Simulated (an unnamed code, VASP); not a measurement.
# InP: VASP beside the unnamed code, part 2 of 2

Wanted: the spread between two codes on one cell, functional and k mesh. The cell is taken from a series of runs on this material, whose earlier steps may have relaxed, scaled, displaced or heated it; both programs get it as it stands.

VASP 6.6.1 and the unnamed code.

So far: The starting structure; VASP: G0W0 gap, PBE0 form with 5 % exact exchange with an exact-exchange share of 0.05.

## (3) the unnamed code: G0W0 gap, PBE0 form with 5 % exact exchange with an exact-exchange share of 0.05

Level of this step: the unnamed code beside VASP: G0W0 on Kohn-Sham DFT, plane waves, PBE0 form with 5 % exact exchange (unnamed code).

The unnamed code runs on its PAW soft_1 files.

The same cell, functional and mesh now go to the unnamed code, which takes its cutoff from its data sets.

Input file input.yaml:

```yaml
crystal:
  lattice:
    - [0.0, 2.93435, 2.93435]
    - [2.93435, 0.0, 2.93435]
    - [2.93435, 2.93435, 0.0]
  atoms:
    - { symbol: In, position: [0.0, 0.0, 0.0] }
    - { symbol: P, position: [0.25, 0.25, 0.25] }
kpoints:
  mp_grid: { grid: [6, 6, 6] }
hamiltonian:
  xc: { exchange: pbe, correlation: pbe, exx: { coeff: 0.05 } }
  pseudopotentials: { kind: paw, paw: { folder: soft_1 } }
scf:
  occupations: { method: fixed }
gw:
  n_empty_bands: 210
  ecut_chi: 150.0
  qp_bands: [v2, c2]
  qp_kpoints: band_edges
  screening: { model: contour_deformation }
```

On the command line:

```bash
$ dft run input.yaml --threads 3 --pin off --max-ram 92160MiB --backend cuda --events-out ev --progress --plain --runs-dir out --devices 1 --max-vram 13GiB
```

Numbers of over 12 decimals in the logs are rounded to 6 here.

What it wrote:

```text
GPUs: using 1 of 1 available (devices: 1).
Engine: dft, x86_64-unknown-linux-gnu
Pseudopotentials: kind: paw
Pseudopotential: In, paw, valence charge 13, recommended cutoff 420 eV (normal), soft_1/In.paw
Pseudopotential: P, paw, valence charge 5, recommended cutoff 420 eV (normal), soft_1/P.paw
Functional definition: unnamed
  parameter a_1 = 0.05
  exchange = (1 - a_1)*pbe_x + a_1*exact_x
  correlation = pbe_c
davidson cushion auto → on  (no smearing: the cushion is to keep the highest requested band from converging to the state above it; pin scf.eigensolver.cushion to override)
device memory: the entry about to start is reckoned to put 0.5 GiB on a device that reports 60.8 GiB free (of which the cap on the GPU budget leaves the run 13.0 GiB)
GPU FFT provider: cuFFT
GPU libraries: cuBLAS 13.8.2, cuFFT 12.4.0, cuSOLVER 12.3.4
Crystal: 2 atoms, lattice volume = 50.532 Å³
Basis set: ecut = 420 eV, 965 PW (Γ)
Bands: 13, of which v1, the nominal top of the filled ones, is band 9 counted from 1 (8 counted from 0)
Symmetry: 24 space group operations
Space group: F-43m (ITA 216), of the structure as read, at distance tolerance 3.7e-5 Å
k-points: 16 of 216 (time reversal used)
Non-local potential: In, projectors of the file, l = 0: 2, l = 1: 2, l = 2: 2, l = 3: 1
Non-local potential: P, projectors of the file, l = 0: 2, l = 1: 2, l = 2: 1
PAW form: soft (Blöchl's): semilocal exchange-correlation on the pseudo side does not see the compensation charge
PAW frozen core: In, regenerated for the run's functional, and the local potential with it (the file was generated under x = pbe(κ = 0.804, μ = 0.219515), c = pbe(β = 0.066725))
PAW frozen core: P, regenerated for the run's functional, and the local potential with it (the file was generated under x = pbe(κ = 0.804, μ = 0.219515), c = pbe(β = 0.066725))
PAW one-centre angular grid: In, 590 points (default); XC on 64 Gauss nodes
PAW one-centre angular grid: P, 110 points (default); XC on 64 Gauss nodes
Initial density: superposition of atomic densities (chi_scale 0.1, normalization cell, long waves kept (reshape's long-wave potential 0.00 eV rms))
Initial wavefunctions: pseudopotential atomic-orbital guess
GPU buffer pool allocated for 27000 grid points (all kernels)
GPU transforms: local potential and band sums: pruned to the plane-wave sphere, on 27×27×27
Functional: x = pbe(κ = 0.804, μ = 0.219515), c = pbe(β = 0.066725), warm-up for x = 0.95 pbe(κ = 0.804, μ = 0.219515) + 0.05 exact, c = pbe(β = 0.066725)
SCF iter   1: F=—  HF=-6354.241000 eV  |F-HF|=—  |Δ(HF+E_count)|=         —  Δρ=3.46e-2  dr2=8.77e-1  ethr=1.00e-1  ⟨swp⟩=5.1  Hψ=695  notcnv=0
preconditioner: auto → none  [insulator: Δε(μ)=0.974 eV  Ē_g=14.518 eV  n_scr=14 (ndim 8)  ℏωp=22.2 eV  f_vac=0.000]
SCF iter   2: F=—  HF=-6354.048498 eV  |F-HF|=—  |Δ(HF+E_count)|=   1.93e-1  Δρ=1.64e-2  dr2=9.28e-2  ethr=4.87e-3  ⟨swp⟩=3.8  Hψ=586  notcnv=0  defer=2
SCF iter   3: F=—  HF=-6354.041196 eV  |F-HF|=—  |Δ(HF+E_count)|=   7.30e-3  Δρ=6.17e-3  dr2=1.39e-2  ethr=5.16e-4  ⟨swp⟩=3.1  Hψ=523  notcnv=0
iter 4 solved again at ethr=2.34e-6 eV; its pass at ethr=7.73e-5 eV (dr2=4.21e-4 eV) is discarded
SCF iter   4: F=—  HF=-6354.042289 eV  |F-HF|=—  |Δ(HF+E_count)|=   1.09e-3  Δρ=1.23e-3  dr2=4.01e-4  ethr=2.34e-6  ⟨swp⟩=4.2  Hψ=1250  notcnv=0  defer=1
SCF iter   5: F=-6354.042243 eV  HF=-6354.042234 eV  |F-HF|=9.00e-6  |Δ(HF+E_count)|=   5.47e-5  Δρ=3.20e-4  dr2=2.25e-5  ethr=2.23e-6  ⟨swp⟩=3.0  Hψ=583  notcnv=0
SCF 1 stopped early in 5 iterations: F = -6354.042243 eV  dr2 = 2.25e-5
  greatest PAW one-centre occupation: 0.981 electrons in one spin orbital (limit 2), on the In atom at site 0 (counted from 0), in its partial waves of l = 2
device memory: the entry about to start is reckoned to put 1.2 GiB on a device that reports 60.8 GiB free (of which the cap on the GPU budget leaves the run 13.0 GiB)
GPU FFT provider: cuFFT
GPU libraries: cuBLAS 13.8.2, cuFFT 12.4.0, cuSOLVER 12.3.4
Initial density: handed on by an earlier stage of this run
Initial wavefunctions: those handed on with the density
GPU buffer pool allocated for 27000 grid points (all kernels)
GPU transforms: local potential and band sums: pruned to the plane-wave sphere, on 27×27×27
Functional: x = 0.95 pbe(κ = 0.804, μ = 0.219515) + 0.05 exact, c = pbe(β = 0.066725)
Exchange kernel: α = 0.0500, full range, Wigner–Seitz truncation, v(0) = 17057.8829 eV·Å³, q-mesh 6×6×6, nearest image of the exchange supercell L = 24.90 Å, pair-density grid 15×15×15, without the augmentation charges, whose exchange is taken in its separable form by FFT convolution over the k-point mesh (sized by the pseudopotential files, 24×24×24 at the most), smooth part of the exact exchange by density-matrix convolution in up to 3.14 GiB of GPU memory as planned if the GPU has room (build and FFT work areas not counted)
Frozen-core exchange: fock
[...]
SCF iter   4: F=-6354.833503 eV  HF=-6354.833503 eV  |F-HF|=4.91e-9  |Δ(HF+E_count)|=   2.33e-7  Δρ=1.03e-5  dr2=3.16e-8  ethr=2.43e-9  ⟨swp⟩=4.4  Hψ=733  notcnv=0  defer=2
SCF 2 converged in 4 iterations: F = -6354.833503 eV  dr2 = 3.16e-8
hybrid outer 1: dexx = +8.242e-5 eV, tail = 8.08e-8 eV
GPU FFT provider: cuFFT
GPU libraries: cuBLAS 13.8.2, cuFFT 12.4.0, cuSOLVER 12.3.4
[...]
NSCF: frozen V_eff on 1 k-points
device memory: the entry about to start is reckoned to put 0.3 GiB on a device that reports 53.4 GiB free (of which the cap on the GPU budget leaves the run 13.0 GiB)
NSCF: frozen V_eff on 1 k-points
hybrid SCF converged: 2 outer / 6 inner (+5 warm-up), last move |dexx| = 5.63e-10 eV, tail = 9.58e-9 eV
Stability not checked: this state was not tested for a lower state beside it, because the functional holds exact exchange (a hybrid, or Hartree-Fock), whose exchange loop this test does not read (fock_operator; see scf.lower_state_search)
Free energy (F): -6354.833502 eV
Frozen-core exchange: fock
Harris-Foulkes:  -6354.833502 eV  (|F-HF|=2.47e-9)
Internal energy: -6354.833502 eV  (E = F + TS)
E sigma→0 (E₀):  -6354.833502 eV
Fermi energy:    6.841451 eV
--- Per-component energies (eV) ---
  E_band       = -59.292131
  E_kinetic    = 287.833615
  E_local      = -1333.465066  (includes V_loc(G=0)·N_el)
  E_nonlocal   = 359.310309
  E_hartree    = 535.419270
  E_xc         = -205.519539
  E_vxc        = -143.173188  (∫ρ·V_xc dr)
  E_exx        = -9.552346  (= α·E_x^exact, valence–valence)
  E_paw        = -4769.845123  (= ΣΔE_a)
  E_vpaw       = -281.531358  (= ΣTr[D̂ρ^β])
  E_aug_tail   = 0.000150  (compensation charges beyond the density's cutoff)
  E_ewald      = -1219.106662
  E_core_change = 0.091889  (= ΣΔE_core)
  E_smearing   = -0.000000  (= −TS)
  E_closure    = -0.000000  (closes the sum)
  Σ components = -6354.833502   (vs F -6354.833502, Δ=9.09e-13)
--- Band table (eV; the first three rows and the last of 16) ---
  k-point 0: bands = [... 5 lower, -4.9203, 6.8415, 6.8415, 6.8415, 7.7946, 11.2204]
  k-point 1: bands = [... 5 lower, -4.6036, 4.6318, 6.5323, 6.5323, 8.8985, 11.6251]
  k-point 2: bands = [... 5 lower, -3.7858, 2.1894, 6.0502, 6.0502, 8.7577, 12.0082]
  k-point 15: bands = [... 5 lower, -2.4571, 1.0970, 3.9812, 4.0111, 10.3901, 10.7607]
  guard bands above this table: 2 of the run's 13 bands. The solve was not asked for them (output.publish_guard_bands: true or output.eigenvalues: true publishes all)
--- G₀W₀: contour deformation, 7 samples at zero and on the imaginary axis and 3 off it, 216 q-points, 210 empty bands' worth ---
  eigenvalues of the whole cell's RPA ε∞ on this k-mesh (on a slab, of 1 + 4πα/V) = 14.4041, 14.4041, 14.4041; static W/v taken at q = 0 is 0.069425
  bands read: the sum over 219 bands ends inside a degenerate multiplet in 1 slot, whose members it reads at an even weight; the widest, k=12: bands 219 to 220 (counted from 1) at 1/2 each
  gw.qp_kpoints: band_edges: 9 of 16 stored k-points solved, in 1 pass; an edge of the gap read off the rows below is read off those points alone
    valence top: of the k-points left out ik 7 came nearest to being solved in a further pass, in band 9 (counted from 1, as in the quasiparticle table): it holds the edge there only if its correction is more favourable than any solved in that band by at least 1.032 eV; those differ by 0.080 eV
    conduction bottom: of the k-points left out ik 10 came nearest to being solved in a further pass, in band 10 (counted from 1, as in the quasiparticle table): it holds the edge there only if its correction is more favourable than any solved in that band by at least 1.409 eV; those differ by 0.214 eV
    ik  band        ε_KS         Σx   Σc(E_QP)       V_xc       Z   E_QP_lin       E_QP  E_QP is
     0     8      6.8415   -16.6704     1.0611   -15.1876  0.7522     6.4138     6.4198  root
     0     9      6.8415   -16.6704     1.0611   -15.1876  0.7522     6.4138     6.4198  root
     0    10      7.7946   -10.2137    -3.7188   -13.8842  0.7744     7.7464     7.7463  root
     0    11     11.2204    -7.0824    -4.2830   -11.3767  0.7645    11.2317    11.2317  root
     1     8      6.5323   -16.4150     1.1569   -14.8233  0.7511     6.0910     6.0976  root
     1     9      6.5323   -16.4150     1.1569   -14.8233  0.7511     6.0910     6.0976  root
     1    10      8.8985    -9.5164    -3.8297   -13.3103  0.7694     8.8627     8.8626  root
     1    11     11.6251    -7.5623    -4.4069   -11.9296  0.7542    11.5855    11.5854  root
     2     8      6.0502   -16.1864     1.3521   -14.3784  0.7481     5.5867     5.5943  root
     2     9      6.0502   -16.1864     1.3521   -14.3784  0.7481     5.5867     5.5943  root
     2    10      8.7577    -8.8567    -3.8853   -12.7043  0.7747     8.7201     8.7200  root
     2    11     12.0082    -6.8706    -4.5116   -11.3813  0.7530    12.0073    12.0073  root
     3     8      5.8511   -16.1184     1.4372   -14.2169  0.7466     5.3786     5.3867  root
     3     9      5.8511   -16.1184     1.4372   -14.2169  0.7466     5.3786     5.3867  root
     3    10      8.5999    -8.9062    -3.8465   -12.7079  0.7760     8.5551     8.5551  root
     3    11     11.9456    -6.6871    -4.4607   -11.1319  0.7551    11.9296    11.9296  root
     4     8      6.0144   -16.0112     1.3217   -14.2349  0.7484     5.5521     5.5597  root
     4     9      6.0144   -16.0112     1.3217   -14.2349  0.7484     5.5521     5.5597  root
     4    10      9.7638   -10.0980    -4.0260   -14.1214  0.7573     9.7612     9.7612  root
     4    11     10.2367    -6.6820    -4.0035   -10.6025  0.7761    10.1540    10.1537  root
     6     8      4.6431   -15.5028     1.7366   -13.2835  0.7360     4.1502     4.1605  root
     6     9      5.4262   -15.8573     1.5848   -13.7936  0.7431     4.9383     4.9474  root
     6    10      9.7034    -8.5866    -4.0305   -12.5840  0.7681     9.6703     9.6703  root
     6    11     11.5227    -6.8190    -4.4348   -11.2010  0.7550    11.4700    11.4699  root
[...]
9     8      4.9072   -15.6114     1.7885   -13.3308  0.7371     4.4048     4.4151  root
     9     9      4.9072   -15.6114     1.7885   -13.3308  0.7371     4.4048     4.4151  root
     9    10      9.1493    -6.8109    -3.7506   -10.4270  0.7820     9.0152     9.0148  root
     9    11      9.9707    -7.7034    -4.1184   -11.7561  0.7674     9.9052     9.9050  root
    12     8      4.4765   -15.4847     1.9722   -13.0107  0.7314     3.9633     3.9746  root
    12     9      4.4765   -15.4847     1.9722   -13.0107  0.7314     3.9633     3.9746  root
    12    10      8.8513    -6.4932    -3.6465    -9.9500  0.7845     8.6623     8.6615  root
    12    11      9.3787    -7.7814    -3.9362   -11.6450  0.7742     9.3062     9.3061  root
```

It took 24 s on 1 × NVIDIA H100 80GB HBM3 (shared by up to 6 runs) with 3 threads of AMD EPYC 7R13 (Zen 3), shared host; peak memory 1.4 GiB.

In the SCF lines HF is the Harris–Foulkes energy and dr2 the Hartree energy of the density residual, in eV; the loop may stop once dr2 is under the threshold and the program's other checks hold. Hψ counts applications of the Hamiltonian.

## (4) Comparison

Known differences besides the potentials themselves: exact exchange at q = 0 is treated differently, which shows on coarse meshes; VASP keeps PBE cores, the unnamed code makes them for the functional; fixed occupations in the unnamed code, narrow Gaussian smearing in VASP; the cutoff is 420 eV in the unnamed code and 300 eV in VASP; the unnamed code integrates over frequency by contour deformation, VASP on a grid of NOMEGA points; the unnamed code's G0W0 levels solve the quasiparticle equation, VASP's are linearised. Total energies have different zeros and are not compared.

Both answers:

```
                   quantity  unnamed  VASP  difference
  G0W0 gap on the mesh (eV)    1.33  1.36       -0.04
Kohn-Sham gap under it (eV)    0.95  0.95       +0.01
```

## (5) Summary of results

- difference in G0W0 gap on the mesh (G0W0 gap, PBE0 form with 5 % exact exchange with an exact-exchange share of 0.05): -0.037 eV

**Reading.** The difference in G0W0 gap on the mesh is -0.037 eV (G0W0 gap, PBE0 form with 5 % exact exchange with an exact-exchange share of 0.05). How closely two codes agree says nothing of how well the functional describes the real material.

[Lines on the potential files, build, host, timing and source positions are cut from VASP's logs without a mark.]

[Logs are printed without paths, hosts, clocks, repeated set-up lines and the standing remarks that a program may print on its own settings, such as how far it seeks lower states.]

[Hosts, paths, dates, database ids (printed as entryN), source tags and the programs' standing remarks are cut or masked in the printed files.]
